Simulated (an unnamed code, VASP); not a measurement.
## Cross-check of SiTe2 between VASP and the unnamed code

Wanted: the spread between two codes on one cell, functional and k mesh. The cell is taken from a series of runs on this material, whose earlier steps may have relaxed, scaled, displaced or heated it; both programs get it as it stands.

Main program and level: unnamed code; plane waves, with VASP 6.6.1 beside it; PBE.

### 1. Set-up

The cell holds 3 atoms: 1 Si and 2 Te. Cell: a = 3.757 Å, b = 3.757 Å, c = 31.000 Å, α = 90.0°, β = 90.0°, γ = 120.0°. Vacuum lies along c.

Coordinates:

```xyz
3
Lattice="3.7569 0.0000 0.0000 -1.8785 3.2536 0.0000 0.0000 0.0000 31.0000" Properties=species:S:1:pos:R:3
Si    0.0000    2.1691   10.0000
Te    1.8785    1.0845   11.8271
Te    1.8785    1.0845    8.1729
```

### 2. VASP: zone-centre phonons, PBE

Second derivatives magnify differences that forces hide, and they need a tight electronic threshold.

Lines of VASP's logs that name or quote its potential files are left out.

File INCAR:

```
SYSTEM = SiTe2
PREC = Accurate
ENCUT = 500
EDIFF = 1E-08
NELM = 120
ISMEAR = 1
SIGMA = 0.2
LREAL = .FALSE.
ALGO = Normal
GGA = PE
NBANDS = 14
LORBIT = 11
LWAVE = .FALSE.
LCHARG = .FALSE.
ISIF = 2
LDIPOL = .TRUE.
IDIPOL = 3
DIPOL = 0.5 0.5 0.323
LVHAR = .TRUE.
IBRION = 8
LASPH = .TRUE.
GGA_COMPAT = .FALSE.
NELMDL = -8
KPAR = 2
```

File POSCAR:

```
SiTe2
1.0
    3.7569433020      0.0000000000      0.0000000000
   -1.8784716510      3.2536083401      0.0000000000
    0.0000000000      0.0000000000     31.0000000000
Si Te
1 2
Direct
    0.3333333333      0.6666666667      0.3225806452
    0.6666666666      0.3333333334      0.3815189933
    0.6666666666      0.3333333334      0.2636422971
```

File KPOINTS:

```
Automatic mesh
0
Gamma
15 15 1
0 0 0
```

PAW data sets: Si and Te (PBE family, release 64).

Started as:

```console
$ mpirun -np 2 vasp_std
```

Numbers of over 12 decimals in the logs are rounded to 6 here.

What it wrote:

```text
[banner, memory and clock lines left out]
running    2 mpi-ranks, on    1 nodes
 distrk:  each k-point on    1 cores,    2 groups
 distr:  one band on    1 cores,    1 groups

 POSCAR found type information on POSCAR SiTe
 POSCAR found :  2 types and       3 ions
 LDA part: xc-table for (Slater+PW92), standard interpolation
 POSCAR, INCAR and KPOINTS ok, starting setup
 FFT: planning ... GRIDC
 FFT: planning ... GRID_SOFT
 FFT: planning ... GRID
 WAVECAR not read
 entering main loop
       N       E                     dE             d eps       ncg     rms          rms(c)
DAV:   1     0.102529277419E+03    0.10253E+03   -0.42106E+03   756   0.730E+02
DAV:   2    -0.291362005125E+00   -0.10282E+03   -0.95294E+02  1228   0.117E+02
DAV:   3    -0.104684791197E+02   -0.10177E+02   -0.99899E+01  1002   0.472E+01
DAV:   4    -0.107635960554E+02   -0.29512E+00   -0.29457E+00   990   0.101E+01
DAV:   5    -0.107735699034E+02   -0.99738E-02   -0.99734E-02  1198   0.201E+00
DAV:   6    -0.107737215424E+02   -0.15164E-03   -0.15164E-03  1078   0.192E-01
DAV:   7    -0.107737259340E+02   -0.43916E-05   -0.43916E-05  1206   0.344E-02
DAV:   8    -0.107737260060E+02   -0.71950E-07   -0.71640E-07  1110   0.337E-03    0.756E+00
DAV:   9    -0.107247773745E+02    0.48949E-01   -0.47001E-02   960   0.147E+00    0.423E+00
DAV:  10    -0.107119929968E+02    0.12784E-01   -0.50523E-02   966   0.131E+00    0.379E-01
DAV:  11    -0.107121398577E+02   -0.14686E-03   -0.55848E-03   956   0.437E-01    0.297E-01
DAV:  12    -0.107121115722E+02    0.28285E-04   -0.35576E-04  1226   0.118E-01    0.191E-01
DAV:  13    -0.107120319370E+02    0.79635E-04   -0.46633E-04  1002   0.122E-01    0.916E-02
DAV:  14    -0.107120405699E+02   -0.86330E-05   -0.51763E-05   936   0.417E-02    0.282E-02
[...]
DAV:  23    -0.107122292722E+02   -0.13696E-05   -0.14968E-08   876   0.331E-04    0.251E-04
DAV:  24    -0.107122297857E+02   -0.51352E-06   -0.49724E-09   820   0.201E-04    0.154E-04
DAV:  25    -0.107122301330E+02   -0.34728E-06   -0.14978E-09   752   0.143E-04    0.498E-05
DAV:  26    -0.107122303099E+02   -0.17696E-06   -0.29727E-10   734   0.944E-05    0.955E-05
DAV:  27    -0.107122303867E+02   -0.76817E-07    0.49252E-10   752   0.479E-05    0.375E-05
DAV:  28    -0.107122303991E+02   -0.12330E-07    0.69460E-10   636   0.204E-05    0.246E-05
DAV:  29    -0.107122304163E+02   -0.17233E-07    0.66679E-10   600   0.242E-05    0.576E-06
DAV:  30    -0.107122304176E+02   -0.13200E-08    0.71209E-10   654   0.995E-06
   1 F= -.10712230E+02 E0= -.10710087E+02  d E =-.642978E-02
 Linear response reoptimize wavefunctions to high precision
DAV:   1    -0.107122304185E+02   -0.88926E-09    0.72087E-10   704   0.630E-06
DAV:   2    -0.107122304185E+02   -0.21373E-10    0.71668E-10   630   0.268E-06
 Linear response DOF=           4
 Linear response progress:
  Degree of freedom:   1/  4
       N       E                     dE             d eps       ncg     rms          rms(c)
RMM:   1    -0.170032449088E-01   -0.17003E-01    0.72421E-03  7431   0.748E-01
RMM:   2    -0.151940309540E-01    0.18092E-02   -0.11596E-03  5002   0.186E-01    0.654E-02
RMM:   3    -0.151759787868E-01    0.18052E-04   -0.48958E-05  5040   0.437E-02    0.376E-02
RMM:   4    -0.151620136390E-01    0.13965E-04   -0.12702E-05  5054   0.236E-02    0.459E-03
RMM:   5    -0.151533724211E-01    0.86412E-05   -0.76740E-07  5334   0.606E-03    0.181E-03
RMM:   6    -0.151479724772E-01    0.53999E-05   -0.85385E-08  5474   0.160E-03    0.508E-04
RMM:   7    -0.151482218238E-01   -0.24935E-06   -0.11708E-08  5480   0.602E-04    0.129E-04
RMM:   8    -0.151487263331E-01   -0.50451E-06   -0.94232E-09  5597   0.174E-04    0.308E-05
RMM:   9    -0.151486527313E-01    0.73602E-07    0.19513E-09  5611   0.688E-05    0.140E-05
RMM:  10    -0.151486016074E-01    0.51124E-07    0.17865E-09  5777   0.211E-05    0.356E-06
RMM:  11    -0.151486062646E-01   -0.46572E-08   -0.24759E-09  5517   0.983E-06    0.862E-07
 first order change of Fermi-energy   0.12805E-03
 force on displaced ion       1 direction 1 :  -2.404   0.000   0.000
 Linear response progress:
  Degree of freedom:   2/  4
       N       E                     dE             d eps       ncg     rms          rms(c)
RMM:   1    -0.338632233179E-01   -0.33863E-01    0.23376E-02  1819   0.897E-01
RMM:   2    -0.322912735275E-01    0.15719E-02   -0.19513E-03  1268   0.240E-01    0.222E-01
RMM:   3    -0.337393281075E-01   -0.14481E-02   -0.72475E-03  1513   0.224E-01    0.281E-01
RMM:   4    -0.280596884690E-01    0.56796E-02   -0.18805E-03  1360   0.131E-01    0.715E-02
RMM:   5    -0.280812773367E-01   -0.21589E-04   -0.28521E-04  1284   0.647E-02    0.258E-02
RMM:   6    -0.280966656120E-01   -0.15388E-04   -0.73355E-06  1311   0.146E-02    0.164E-02
RMM:   7    -0.281436725346E-01   -0.47007E-04   -0.93775E-06  1343   0.125E-02    0.431E-03
RMM:   8    -0.281379785279E-01    0.56940E-05   -0.27022E-07  1317   0.327E-03    0.155E-03
RMM:   9    -0.281541341512E-01   -0.16156E-04   -0.13698E-06  1350   0.351E-03    0.777E-04
RMM:  10    -0.281609509234E-01   -0.68168E-05   -0.52096E-07  1360   0.161E-03    0.462E-04
RMM:  11    -0.281647823855E-01   -0.38315E-05   -0.38853E-07  1324   0.150E-03    0.207E-04
RMM:  12    -0.281659139502E-01   -0.11316E-05   -0.86153E-08  1435   0.697E-04    0.112E-04
RMM:  13    -0.281667519768E-01   -0.83803E-06   -0.88449E-08  1406   0.546E-04    0.778E-05
RMM:  14    -0.281660279135E-01    0.72406E-06   -0.12664E-07  1414   0.443E-04    0.318E-05
RMM:  15    -0.281656683991E-01    0.35951E-06    0.21711E-08  1463   0.187E-04    0.375E-05
RMM:  16    -0.281651606463E-01    0.50775E-06   -0.38778E-09  1432   0.115E-04    0.126E-05
RMM:  17    -0.281648931508E-01    0.26750E-06    0.48514E-09  1431   0.495E-05    0.479E-06
RMM:  18    -0.281648359538E-01    0.57197E-07   -0.56467E-09  1379   0.184E-05    0.298E-06
RMM:  19    -0.281648218606E-01    0.14093E-07   -0.18574E-10  1286   0.938E-06    0.138E-06
RMM:  20    -0.281648240468E-01   -0.21862E-08   -0.23908E-09  1190   0.451E-06    0.821E-07
 first order change of Fermi-energy  -0.15043E-01
 force on displaced ion       1 direction 3 :  -0.000   0.000   1.773
 Linear response progress:
  Degree of freedom:   3/  4
       N       E                     dE             d eps       ncg     rms          rms(c)
RMM:   1    -0.399391697868E-01   -0.39939E-01    0.34009E-02  7479   0.997E-01
RMM:   2    -0.399391778534E-01   -0.80666E-08   -0.18147E-03  5099   0.265E-01    0.615E-02
RMM:   3    -0.400159214452E-01   -0.76744E-04   -0.12218E-04  5103   0.653E-02    0.421E-02
RMM:   4    -0.400891835642E-01   -0.73262E-04   -0.18605E-05  5255   0.268E-02    0.172E-02
RMM:   5    -0.401370909412E-01   -0.47907E-04   -0.33335E-06  5228   0.117E-02    0.336E-03
RMM:   6    -0.401339559325E-01    0.31350E-05   -0.41247E-07  5512   0.336E-03    0.577E-04
RMM:   7    -0.401335292294E-01    0.42670E-06   -0.13570E-07  5655   0.871E-04    0.277E-04
RMM:   8    -0.401342014231E-01   -0.67219E-06   -0.49010E-08  5566   0.366E-04    0.122E-04
RMM:   9    -0.401346003756E-01   -0.39895E-06   -0.28004E-08  5676   0.146E-04    0.387E-05
RMM:  10    -0.401348227524E-01   -0.22238E-06    0.13509E-08  5832   0.587E-05    0.200E-05
RMM:  11    -0.401348854742E-01   -0.62722E-07    0.12643E-08  5501   0.428E-05    0.582E-06
RMM:  12    -0.401349038089E-01   -0.18335E-07    0.17681E-09  6133   0.128E-05    0.213E-06
RMM:  13    -0.401349202907E-01   -0.16482E-07    0.16397E-09  5189   0.695E-06    0.370E-07
RMM:  14    -0.401349210645E-01   -0.77382E-09    0.28727E-10  3754   0.371E-06    0.200E-07
 first order change of Fermi-energy   0.64577E-03
 force on displaced ion       2 direction 1 :   0.274   0.024  -0.002
 Linear response progress:
  Degree of freedom:   4/  4
       N       E                     dE             d eps       ncg     rms          rms(c)
RMM:   1    -0.816525032806E-01   -0.81653E-01    0.21713E-01  2143   0.147E+00
RMM:   2    -0.803997380253E-01    0.12528E-02   -0.39617E-03  1293   0.496E-01    0.288E-01
RMM:   3    -0.841361619825E-01   -0.37364E-02   -0.15311E-02  1514   0.345E-01    0.374E-01
RMM:   4    -0.727468650783E-01    0.11389E-01   -0.35214E-03  1416   0.187E-01    0.671E-02
RMM:   5    -0.727104608728E-01    0.36404E-04   -0.26008E-04  1327   0.644E-02    0.211E-02
RMM:   6    -0.727692579815E-01   -0.58797E-04   -0.80504E-06  1328   0.162E-02    0.160E-02
RMM:   7    -0.728936330868E-01   -0.12438E-03   -0.82440E-06  1337   0.121E-02    0.328E-03
RMM:   8    -0.729049846996E-01   -0.11352E-04   -0.39139E-07  1374   0.279E-03    0.201E-03
RMM:   9    -0.729576276785E-01   -0.52643E-04   -0.14183E-06  1321   0.386E-03    0.974E-04
RMM:  10    -0.729716181690E-01   -0.13990E-04   -0.19738E-07  1367   0.135E-03    0.730E-04
RMM:  11    -0.729985321938E-01   -0.26914E-04   -0.10735E-06  1314   0.251E-03    0.326E-04
RMM:  12    -0.729990345008E-01   -0.50231E-06   -0.11609E-07  1408   0.567E-04    0.271E-04
RMM:  13    -0.730004789774E-01   -0.14445E-05   -0.34415E-07  1439   0.110E-03    0.268E-04
RMM:  14    -0.730007032381E-01   -0.22426E-06   -0.56419E-08  1439   0.276E-04    0.114E-04
[...]
RMM:  20    -0.729975984890E-01    0.36650E-07   -0.42718E-08  1380   0.139E-05    0.597E-06
RMM:  21    -0.729976210144E-01   -0.22525E-07    0.15750E-09  1335   0.132E-05    0.165E-06
RMM:  22    -0.729976390984E-01   -0.18084E-07   -0.90390E-09  1105   0.669E-06    0.732E-07
RMM:  23    -0.729976752740E-01   -0.36176E-07   -0.47292E-09  1236   0.711E-06    0.859E-07
RMM:  24    -0.729976974155E-01   -0.22141E-07   -0.77043E-09   912   0.551E-06    0.537E-07
RMM:  25    -0.729977167288E-01   -0.19313E-07   -0.60283E-09   974   0.561E-06    0.310E-07
RMM:  26    -0.729977299814E-01   -0.13253E-07   -0.13200E-08  1010   0.557E-06    0.367E-07
RMM:  27    -0.729977356293E-01   -0.56478E-08    0.14436E-09   834   0.516E-06    0.194E-07
 first order change of Fermi-energy  -0.48822E+00
 force on displaced ion       2 direction 3 :   0.000   0.000  -6.527
 Linear response finished
```

From OUTCAR (step 2):

```text
ion  position               nearest neighbor table
   1  0.333  0.667  0.323-   2 2.84   3 2.84   2 2.84   3 2.84   2 2.84   3 2.84
   2  0.667  0.333  0.382-   1 2.84   1 2.84   1 2.84   3 3.65
   3  0.667  0.333  0.264-   1 2.84   1 2.84   1 2.84   2 3.65

  LATTYP: Found a hexagonal cell.
 ALAT       =     3.7569433020
 C/A-ratio  =     8.2513888308

 Subroutine GETGRP returns: Found 12 space group operations
 (whereof  6 operations were pure point group operations)

The static configuration has the point symmetry C_3v.
 The point group associated with its full space group is D_3h.

 Found     27 irreducible k-points:

   k-points           NKPTS =     27   k-points in BZ     NKDIM =     27   number of bands    NBANDS=     14

   dimension x,y,z NGX =    28 NGY =   28 NGZ =  240
   dimension x,y,z NGXF=    56 NGYF=   56 NGZF=  480

   ENCUT  =  500.0 eV  36.75 Ry    6.06 a.u.   6.85  6.85 56.52*2*pi/ulx,y,z

   NELECT =      16.0000    total number of electrons

 k-points in reciprocal lattice and weights: Automatic mesh
   0.00000000  0.00000000  0.00000000       0.004
   0.06666667  0.00000000  0.00000000       0.027
   0.13333333  0.00000000  0.00000000       0.027
   0.20000000  0.00000000  0.00000000       0.027
   0.26666667  0.00000000  0.00000000       0.027
   0.33333333  0.00000000  0.00000000       0.027
   0.40000000  0.00000000  0.00000000       0.027
   0.46666667  0.00000000  0.00000000       0.027
   0.06666667  0.06666667  0.00000000       0.027
[...]
0.33333333  0.26666667  0.00000000       0.053
   0.33333333  0.33333333  0.00000000       0.009

 dipolmoment           0.000000      0.000000     -0.000000 electrons x Angstroem

 average (electrostatic) potential at core
       1 -92.6982       2 -96.9685       3 -96.9685

  Total       -1.8800494     -1.8800494      0.0171133      0.0000000      0.0000000      0.0000000
  in kB       -7.9491049     -7.9491049      0.0723575      0.0000000      0.0000000      0.0000000
  external PRESSURE =      -5.2752841 kB  Pullay stress =       0.0000000 kB

  energy-cutoff  :      500.00
  volume of cell :      378.93
      direct lattice vectors                 reciprocal lattice vectors
     3.756943302  0.000000000  0.000000000     0.266173833  0.153675534  0.000000000
    -1.878471651  3.253608340  0.000000000     0.000000000  0.307351069  0.000000000
     0.000000000  0.000000000 31.000000000     0.000000000  0.000000000  0.032258065

 POSITION                                       TOTAL-FORCE (eV/Angst)
 -----------------------------------------------------------------------------------
     -0.00000      2.16907     10.00000        -0.000000      0.000000      0.000000
      1.87847      1.08454     11.82709         0.000000     -0.000000      0.005956
      1.87847      1.08454      8.17291         0.000000      0.000000     -0.005956
 -----------------------------------------------------------------------------------
    total drift:                                0.000000     -0.000000     -0.000002

 Eigenvectors and eigenvalues of the dynamical matrix
 ----------------------------------------------------

   1 f  =    4.819570 THz    30.282254 2PiTHz  160.763566 cm-1    19.932133 meV
             X         Y         Z           dx          dy          dz
     -0.000000  2.169072 10.000000     0.949111   -0.000069    0.000000
      1.878472  1.084536 11.827089    -0.222697    0.000016    0.000000
      1.878472  1.084536  8.172911    -0.222697    0.000016    0.000000

   2 f  =    4.819570 THz    30.282254 2PiTHz  160.763566 cm-1    19.932133 meV
             X         Y         Z           dx          dy          dz
     -0.000000  2.169072 10.000000    -0.000069   -0.949111    0.000000
      1.878472  1.084536 11.827089     0.000016    0.222697    0.000000
      1.878472  1.084536  8.172911     0.000016    0.222697   -0.000000

   3 f  =    4.539264 THz    28.521037 2PiTHz  151.413550 cm-1    18.772879 meV
             X         Y         Z           dx          dy          dz
     -0.000000  2.169072 10.000000    -0.000000   -0.000000   -0.421627
      1.878472  1.084536 11.827089     0.000000    0.000000    0.641183
      1.878472  1.084536  8.172911    -0.000000   -0.000000    0.641183

   4 f  =    3.491482 THz    21.937631 2PiTHz  116.463315 cm-1    14.439604 meV
             X         Y         Z           dx          dy          dz
     -0.000000  2.169072 10.000000     0.000000    0.000000    0.000000
      1.878472  1.084536 11.827089    -0.000000   -0.000000   -0.707107
      1.878472  1.084536  8.172911     0.000000    0.000000    0.707107

   5 f/i=    0.000385 THz     0.002419 2PiTHz    0.012845 cm-1     0.001593 meV
             X         Y         Z           dx          dy          dz
     -0.000000  2.169072 10.000000    -0.137818    0.283186    0.000000
      1.878472  1.084536 11.827089    -0.293682    0.603454    0.000000
      1.878472  1.084536  8.172911    -0.293682    0.603454   -0.000000

   6 f/i=    0.000385 THz     0.002419 2PiTHz    0.012845 cm-1     0.001593 meV
             X         Y         Z           dx          dy          dz
     -0.000000  2.169072 10.000000    -0.283186   -0.137818    0.000000
      1.878472  1.084536 11.827089    -0.603454   -0.293682   -0.000000
      1.878472  1.084536  8.172911    -0.603454   -0.293682    0.000000

   7 f/i=    1.831200 THz    11.505769 2PiTHz   61.082259 cm-1     7.573231 meV
             X         Y         Z           dx          dy          dz
     -0.000000  2.169072 10.000000    -0.000000   -0.000000    0.000000
      1.878472  1.084536 11.827089     0.000044    0.707107   -0.000000
      1.878472  1.084536  8.172911    -0.000044   -0.707107    0.000000

   8 f/i=    1.831200 THz    11.505769 2PiTHz   61.082259 cm-1     7.573231 meV
             X         Y         Z           dx          dy          dz
     -0.000000  2.169072 10.000000     0.000000    0.000000    0.000000
      1.878472  1.084536 11.827089     0.707107   -0.000044   -0.000000
      1.878472  1.084536  8.172911    -0.707107    0.000044    0.000000

   9 f/i=    4.818624 THz    30.276307 2PiTHz  160.731995 cm-1    19.928219 meV
             X         Y         Z           dx          dy          dz
     -0.000000  2.169072 10.000000     0.000000   -0.000000   -0.906769
      1.878472  1.084536 11.827089    -0.000000    0.000000   -0.298135
      1.878472  1.084536  8.172911    -0.000000   -0.000000   -0.298135

 ELASTIC MODULI CONTR FROM IONIC RELAXATION (kBar)
 Direction    XX          YY          ZZ          XY          YZ          ZX
 --------------------------------------------------------------------------------
 XX         -26.0675    -25.5754    -68.4442      0.0000      0.0000      0.0000
 YY         -25.5754    -26.0675    -68.4442     -0.0000      0.0000      0.0000
 ZZ         -68.4442    -68.4442   -181.4231     -0.0000      0.0000      0.0000
 XY           0.0000     -0.0000     -0.0000     -0.2460      0.0000     -0.0000
 YZ           0.0000      0.0000      0.0000      0.0000      0.0000     -0.0000
 ZX           0.0000      0.0000      0.0000     -0.0000      0.0000     -0.0000
 --------------------------------------------------------------------------------

 vacuum level on the upper side and lower side of the slab         2.479         2.479
```

Energies printed during the response cycles are not total energies of the cell.

### Correction: the dipole correction in a response run

The input of VASP's phonon run in step 2 combines linear response (IBRION = 8) with the dipole correction (LDIPOL). VASP doesn't warn of that, but in this version the combination can spoil the modes that move atoms along the normal. The modes show it: a free slab can be moved in any direction at no cost, so three of them must be zero, yet only two lie within 10 cm⁻¹ of zero.

The rerun leaves the dipole correction out. Changes to INCAR:

```diff
-LDIPOL = .TRUE.
-IDIPOL = 3
-DIPOL = 0.5 0.5 0.323
-LVHAR = .TRUE.
-KPAR = 2
+KPAR = 8
```

KPAR shares the k points among the ranks. The runs of the test:

| run | LDIPOL |
| --- | --- |
| first run | on |
| rerun | off |
| finite displacements | on |

The modes in cm⁻¹, with imaginary ones negative and each column sorted, so that a row need not be the same vibration throughout:

| no. | first run | rerun | finite displacements |
| --- | --- | --- | --- |
| 1 | -160.7 | -61.1 | -63.8 |
| 2 | -61.1 | -61.1 | -63.8 |
| 3 | -61.1 | 0.0 | -0.1 |
| 4 | 0.0 | 0.0 | -0.1 |
| 5 | 0.0 | 0.0 | -0.1 |
| 6 | 116.5 | 116.5 | 116.4 |
| 7 | 151.4 | 146.8 | 147.3 |
| 8 | 160.8 | 160.8 | 160.7 |
| 9 | 160.8 | 160.8 | 160.7 |

Finite displacements (IBRION = 6) are an independent check, and do work with the dipole correction. Row by row, the rerun and that check differ by at most 2.8 cm⁻¹. Differences are taken before rounding. The first run was on 2 MPI ranks of Intel Xeon Platinum 8488C (Sapphire Rapids), shared host. The new runs used another build of VASP 6.6.1, on 8 MPI ranks of AMD EPYC (Zen 3) in a virtual machine, shared host.

Row by row, the first run and the rerun differ most at no. 1 (-160.7 against -61.1 cm⁻¹) and no. 3 (-61.1 against 0.0 cm⁻¹). The new values replace the first ones. The other numbers above are still those of the first settings.

(Continued in part 2 of 2.)

[Lines on the potential files, build, host, timing and source positions are cut from VASP's logs without a mark.]

[Logs are printed without paths, hosts, clocks, repeated set-up lines and the standing remarks that a program may print on its own settings, such as how far it seeks lower states.]

[Hosts, paths, dates, database ids (printed as entryN), source tags and the programs' standing remarks are cut or masked in the printed files.]

[VASP runs that did not converge can be left out without a line of their own.]
